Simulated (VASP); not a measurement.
# CdBr2 (Fm-3m) in VASP: G0W0 quasiparticle levels with PBE

Aim: the G0W0 quasiparticle levels of CdBr2 with PBE.

Everything below comes from runs of VASP 6.6.1. Logs are shortened: lines on timing, memory, paths and dates and some standing lists are left out, and cuts for length are marked.

## 1. The cell of the first run

It takes space group Fm-3m (No. 225, cubic). Conventional cell: a = 6.941 Å, b = 6.941 Å, c = 6.941 Å, α = 90.00°, β = 90.00°, γ = 90.00°. Within 4.0 Å of Cd (site symmetry m-3m) lie 8 Br at 3.01 Å. Br (site symmetry -43m) has 4 Cd at 3.01 Å and 6 Br at 3.47 Å within 4.0 Å.

## 2. G0W0 quasiparticle levels, PBE

The input, POSCAR:

```
CdBr2
1.0
    0.0000000000      3.4704294210      3.4704294210
    3.4704294210      0.0000000000      3.4704294210
    3.4704294210      3.4704294210      0.0000000000
Cd Br
1 2
Direct
    0.0000000000      0.0000000000      0.0000000000
    0.2500000000      0.2500000000      0.2500000000
    0.7500000000      0.7500000000      0.7500000000
```

The input, INCAR.step1:

```
  PREC = Accurate
  ENCUT = 500
  EDIFF = 1E-8
  ISMEAR = 0
  SIGMA = 0.01
  LREAL = False
  LASPH = True
  NELM = 60
  ALGO = Normal
  LWAVE = True
  LCHARG = False
  GGA = PE
```

The input, INCAR.step2:

```
  PREC = Accurate
  ENCUT = 500
  EDIFF = 1E-8
  ISMEAR = 0
  SIGMA = 0.01
  LREAL = False
  LASPH = True
  NELM = 1
  ALGO = Exact
  LWAVE = True
  LCHARG = False
  GGA = PE
  NBANDS = 148
  LOPTICS = True
  ISTART = 1
```

The input, INCAR.step3:

```
  PREC = Accurate
  ENCUT = 500
  EDIFF = 1E-8
  ISMEAR = 0
  SIGMA = 0.01
  LREAL = False
  LASPH = True
  ALGO = EVGW0
  LWAVE = False
  LCHARG = False
  GGA = PE
  NELMGW = 1
  NBANDS = 148
  ENCUTGW = 80.0
  NOMEGA = 48
  PRECFOCK = Fast
  ISTART = 1
  NBANDSGW = 21
```

The input, KPOINTS:

```
Automatic mesh
0
Gamma
  6 6 6
```

Potentials or basis: VASP PAW PBE potentials, release 64 (Cd_GW, Br_GW).

The run is started by

```
cat potpaw_PBE.64/Cd_GW/POTCAR potpaw_PBE.64/Br_GW/POTCAR > POTCAR
cp INCAR.step1 INCAR
mpirun -np 1 vasp_std > vasp.out
cp INCAR.step2 INCAR
mpirun -np 1 vasp_std > vasp.out
cp INCAR.step3 INCAR
mpirun -np 1 vasp_std > vasp.out
```

OUTCAR:

```text
PREC = Accurate
   ENCUT = 500
   EDIFF = 1E-8
   ISMEAR = 0
   LREAL = False
   LASPH = True
   GGA = PE
   NELMGW = 1
   ENCUTGW = 80.0
   PRECFOCK = Fast
   ISTART = 1

 ion  position               nearest neighbor table
   1  0.000  0.000  0.000-   3 3.01   3 3.01   3 3.01   2 3.01   3 3.01   2 3.01   2 3.01   2 3.01

   2  0.250  0.250  0.250-   1 3.01   1 3.01   1 3.01   1 3.01
   3  0.750  0.750  0.750-   1 3.01   1 3.01   1 3.01   1 3.01

  LATTYP: Found a face centered cubic cell.
 ALAT       =     6.9408588420

  Lattice vectors:

 A1 = (   0.0000000000,   3.4704294210,   3.4704294210)
 A2 = (   3.4704294210,   0.0000000000,   3.4704294210)
 A3 = (   3.4704294210,   3.4704294210,   0.0000000000)

Analysis of symmetry for initial positions (statically):
=====================================================================
 Subroutine PRICEL returns:
 Original cell was already a primitive cell.

 Routine SETGRP: Setting up the symmetry group for a
 face centered cubic supercell.

 Subroutine GETGRP returns: Found 48 space group operations
 (whereof 48 operations were pure point group operations)
 out of a pool of 48 trial point group operations.

The static configuration has the point symmetry O_h .

Analysis of symmetry for dynamics (positions and initial velocities):
=====================================================================
 Subroutine PRICEL returns:
 Original cell was already a primitive cell.

 Routine SETGRP: Setting up the symmetry group for a
 face centered cubic supercell.

 Subroutine GETGRP returns: Found 48 space group operations
 (whereof 48 operations were pure point group operations)
 out of a pool of 48 trial point group operations.

The dynamic configuration has the point symmetry O_h .

 Subroutine INISYM returns: Found 48 space group operations
 (whereof 48 operations are pure point group operations),
 and found     1 'primitive' translations

----------------------------------------------------------------------------------------

                                     Primitive cell

  volume of cell :      83.5949

[... 35 lines left out ...]
     0.041590694  0.041590694  0.041590694

  Shift w.r.t. Gamma in fractional coordinates (k-lattice)
     0.000000000  0.000000000  0.000000000

 Subroutine IBZKPT returns following result:
 ===========================================

 Found     16 irreducible k-points:

 Following reciprocal coordinates:
            Coordinates               Weight
  0.000000  0.000000  0.000000      1.000000
  0.166667  0.000000  0.000000      8.000000
  0.333333  0.000000  0.000000      8.000000
  0.500000  0.000000  0.000000      4.000000
  0.166667  0.166667  0.000000      6.000000
  0.333333  0.166667  0.000000     24.000000
[... 8 lines left out ...]
 -0.333333  0.333333  0.166667     24.000000
 -0.333333  0.500000  0.166667     12.000000
   k-points           NKPTS =     16   k-points in BZ     NKDIM =    216   number of bands    NBANDS=    148
   number of dos      NEDOS =    301   number of ions     NIONS =      3
   total plane-waves  NPLWV =  46656
   dimension x,y,z NGX =    36 NGY =   36 NGZ =   36
   dimension x,y,z NGXF=    72 NGYF=   72 NGZF=   72
   ions per type =               1   2
   NGX,Y,Z   is equivalent  to a cutoff of  12.19, 12.19, 12.19 a.u.
   NGXF,Y,Z  is equivalent  to a cutoff of  24.39, 24.39, 24.39 a.u.
 SYSTEM =  unknown system
   PREC   = accura    normal or accurate (medium, high low for compatibility)
   ISTART =      1    job   : 0-new  1-cont  2-samecut
   ICHARG =      0    charge: 1-file 2-atom 10-const
   ISPIN  =      1    spin polarized calculation?
   LNONCOLLINEAR =      F non collinear calculations
   LSORBIT =      F    spin-orbit coupling
   LASPH  =      T    aspherical Exc in radial PAW
   ENCUT  =  500.0 eV  36.75 Ry    6.06 a.u.   8.95  8.95  8.95*2*pi/ulx,y,z
   NELM   =     60;   NELMIN=  2; NELMDL=  0     # of ELM steps
   EDIFF  = 0.1E-07   stopping-criterion for ELM
   LREAL  =      F    real-space projection
   EDIFFG = 0.1E-06   stopping-criterion for IOM
   NSW    =      0    number of steps for IOM
   IBRION =     -1    ionic relax: 0-MD 1-quasi-New 2-CG
   NFREE  =      0    steps in history (QN), initial steepest desc. (CG)
   ISIF   =      0    stress and relaxation
   ISYM   =      3    0-nonsym 1-usesym 2-fastsym
   POTIM  = 0.5000    time-step for ionic-motion
   TEBEG  =    0.0;   TEEND  =   0.0 temperature during run
   PSTRESS=    0.0 pullay stress
   NELECT =      26.0000    total number of electrons
   NUPDOWN=      -1.0000    fix difference up-down
   EMIN   =  10.00;   EMAX   =-10.00  energy-range for DOS
   EFERMI =   0.00;   METHOD = LEGACY
   ISMEAR =     0;   SIGMA  =   0.01  broadening in eV -4-tet -1-fermi 0-gaus
   EFERMI_NEDOS =   21; number of points for ismear=-14 and -15
   IALGO  =     38    algorithm
   IMIX   =      4    mixing-type and parameters
     AMIX     =   0.40;   BMIX     =  1.00
     AMIX_MAG =   1.60;   BMIX_MAG =  1.00
  volume/ion in A,a.u.               =      27.86       188.04
  Fermi-wavevector in a.u.,A,eV,Ry     =   1.109190  2.096066 16.739290  1.230303
  Thomas-Fermi vector in A             =   2.245727
   LORBIT       =      0    0 simple, 1 ext, 2 COOP (PROOUT), +10 PAW based schemes
   GGA     = PE    functional components
   LHFCALC =     T    Hartree Fock is set to
   PRECFOCK=fast      Normal, Fast or Accurate (Low or Medium for compatibility)
   ENCUT4O =  -1.0   cutoff for four orbital integrals eV
   NKREDX  =     1    reduce k-point grid by
   NKREDY  =     1    reduce k-point grid by
   NKREDZ  =     1    reduce k-point grid by
   AEXX    =    1.0000 exact exchange contribution
   HFSCREEN=    0.0000 screening length (either q_TF or 0.3 A-1)
   HFSCREENC=   0.0000 screening length for correlation (either q_TF or 0.3 A-1)
   ENCUTFOCK=  -1.0 apply spherical cutoff to Coloumb kernel
   IVDW    =     0    specifies the selected vdW correction
   LEPSILON=     F    determine dielectric tensor
   LRPA    =     F    only Hartree local field effects (RPA)
   LRPAFORCE           =     F    calculate RPA forces
   ENCUTGW             =  80.0    cutoff for response function in eV
   ENCUTGWSOFT         =  64.0    soft cutoff for Coulomb kernel in GW response function in eV
   ENCUTLF             =  -1.0    cutoff for local field effects
   NELMGW              =     1    number of iterations in solving QP/BSE equation
   NELMHF              =     1    number of iterations in the inner HF iteration
   NKREDLFX            =     1    NKREDLFY  =   1   NKREDLFZ  =   1
 non-spin polarized calculation
 Gauss-broadening in eV      SIGMA  =   0.01
  energy-cutoff  :      500.00
  volume of cell :       83.59
 maximum number of plane-waves:      2158
  NGX = 20; NGY = 20; NGZ = 20
   NGX = 17   NGY = 17   NGZ = 17
 maximum number of plane-waves:       144
 NGX is ok and might be reduce to    18

 QP shifts <psi_nk| G(iteration)W_0 |psi_nk>: iteration 1
 for sc-GW calculations column KS-energies equals QP-energies in previous step
 and V_xc(KS)=  KS-energies - (<T + V_ion + V_H > + <T+V_H+V_ion>^1  + <V_x>^1)

 k-point   1 :       0.0000    0.0000    0.0000
  band No.  KS-energies  QP-energies   sigma(KS)   V_xc(KS)     V^pw_x(r,r')   Z            occupation Imag(sigma)

      1     -12.8231     -13.0728     -13.9242     -13.5132     -21.9057       0.6075       2.0000       1.4018
      2     -11.4582     -11.6593     -14.7718     -14.4552     -22.3265       0.6353       2.0000       1.1355
      3      -6.1572      -8.0896     -17.9527     -15.1999     -23.0577       0.7020       2.0000       0.2972
      4      -6.1572      -8.0896     -17.9527     -15.1999     -23.0577       0.7020       2.0000       0.2972
      5      -6.1572      -8.0896     -17.9527     -15.1999     -23.0577       0.7020       2.0000       0.2972
      6      -5.9491      -7.9092     -18.2553     -15.4698     -23.2610       0.7037       2.0000       0.2129
[... 388 lines left out ...]
     20      12.0926      12.6042      -8.9569      -9.6127      -4.3780       0.7801       0.0000      -0.2576
     21      13.1319      13.4121      -7.9601      -8.3202      -3.2525       0.7782       0.0000      -0.3489
```

OUTCAR.step1:

```text
PREC = Accurate
   ENCUT = 500
   EDIFF = 1E-8
   ISMEAR = 0
   LREAL = False
[... 534 lines left out ...]
      0.00000      0.00000      0.00000        -0.000000      0.000000      0.000000
      1.73521      1.73521      1.73521         0.000000      0.000000      0.000000
      5.20564      5.20564      5.20564        -0.000000     -0.000000     -0.000000
 -----------------------------------------------------------------------------------
    total drift:                               -0.000000      0.000000      0.000000

  FREE ENERGIE OF THE ION-ELECTRON SYSTEM (eV)
  ---------------------------------------------------
  free  energy   TOTEN  =        -5.7880063623 eV

  energy  without entropy=       -5.7880063623  energy(sigma->0) =       -5.78800636
```

OUTCAR.step2:

```text
PREC = Accurate
   ENCUT = 500
   EDIFF = 1E-8
   ISMEAR = 0
   LREAL = False
[... 997 lines left out ...]
     0.00000     6.78498     6.78498     6.78498    -0.00000    -0.00000     0.00000
     1.07517     8.78429     8.78429     8.78429    -0.00000    -0.00000     0.00000
     2.15033     6.31839     6.31839     6.31839    -0.00000    -0.00000    -0.00000
     3.22550     3.57193     3.57193     3.57193     0.00000     0.00000     0.00000
     4.30066     6.52813     6.52813     6.52813     0.00000     0.00000    -0.00000
     5.37583     5.78125     5.78125     5.78125     0.00000     0.00000    -0.00000
[... 92 lines left out ...]
   105.36628     0.95134     0.95134     0.95134    -0.00000     0.00000    -0.00000
   106.44145     0.95248     0.95248     0.95248    -0.00000     0.00000    -0.00000
```

Wall time 50 min (1 thread of Intel Xeon Platinum 8488C (Sapphire Rapids), shared host); peak memory 1.7 GiB.

Results:

| Quantity | Value |
| --- | --- |
| Quasiparticle gap | 1.20 eV |
| Least direct quasiparticle gap | 2.16 eV |
| Band gap of the starting levels on the mesh | 0.30 eV |
| Least direct gap of the starting levels on the mesh | 1.22 eV |

Caveat: screening cutoff and mesh are small and nothing is extrapolated, so the quasiparticle values aren't converged.

Refining the calculation:

There is a warning in the output of the VASP run above:

```
Automatic setting of frequency mesh for GW failed. Frequency mesh
properly not suitable for determining QP energies. Consider
increasing number of kpoints.
```

The frequency grid, with NOMEGA = 48 and OMEGAMAX left to VASP, is too coarse for a Kohn–Sham gap of 0.30 eV. The warning speaks of k-points, but it appears when OMEGAMAX/NOMEGA is more than about half the Kohn–Sham gap, and a denser frequency grid ends it on the same k mesh.

The run was repeated with these lines in the INCAR, and nothing else changed:

```
NOMEGA = 224
OMEGAMAX = 30
```

The warning no longer appears. A third run, with NOMEGA = 336, tests whether that is enough.

|  | first run | second run | third run |
| --- | --- | --- | --- |
| quasiparticle gap (eV) | 1.20 | 1.22 | 1.25 |
| least direct quasiparticle gap (eV) | 2.16 | 2.17 | 2.19 |

Here the coarse grid did little harm: the three values of the gap lie within 0.05 eV, and those of the direct gap within 0.03 eV. That could only be known by checking. The k mesh, the bands and the response cutoff are unchanged, so this says nothing about their convergence.

All runs used VASP 6.6.1, the later ones in a build with local bug fixes that don't change this comparison. The second took 61 min on one core of an Intel Xeon Platinum 8259CL, on a shared host.
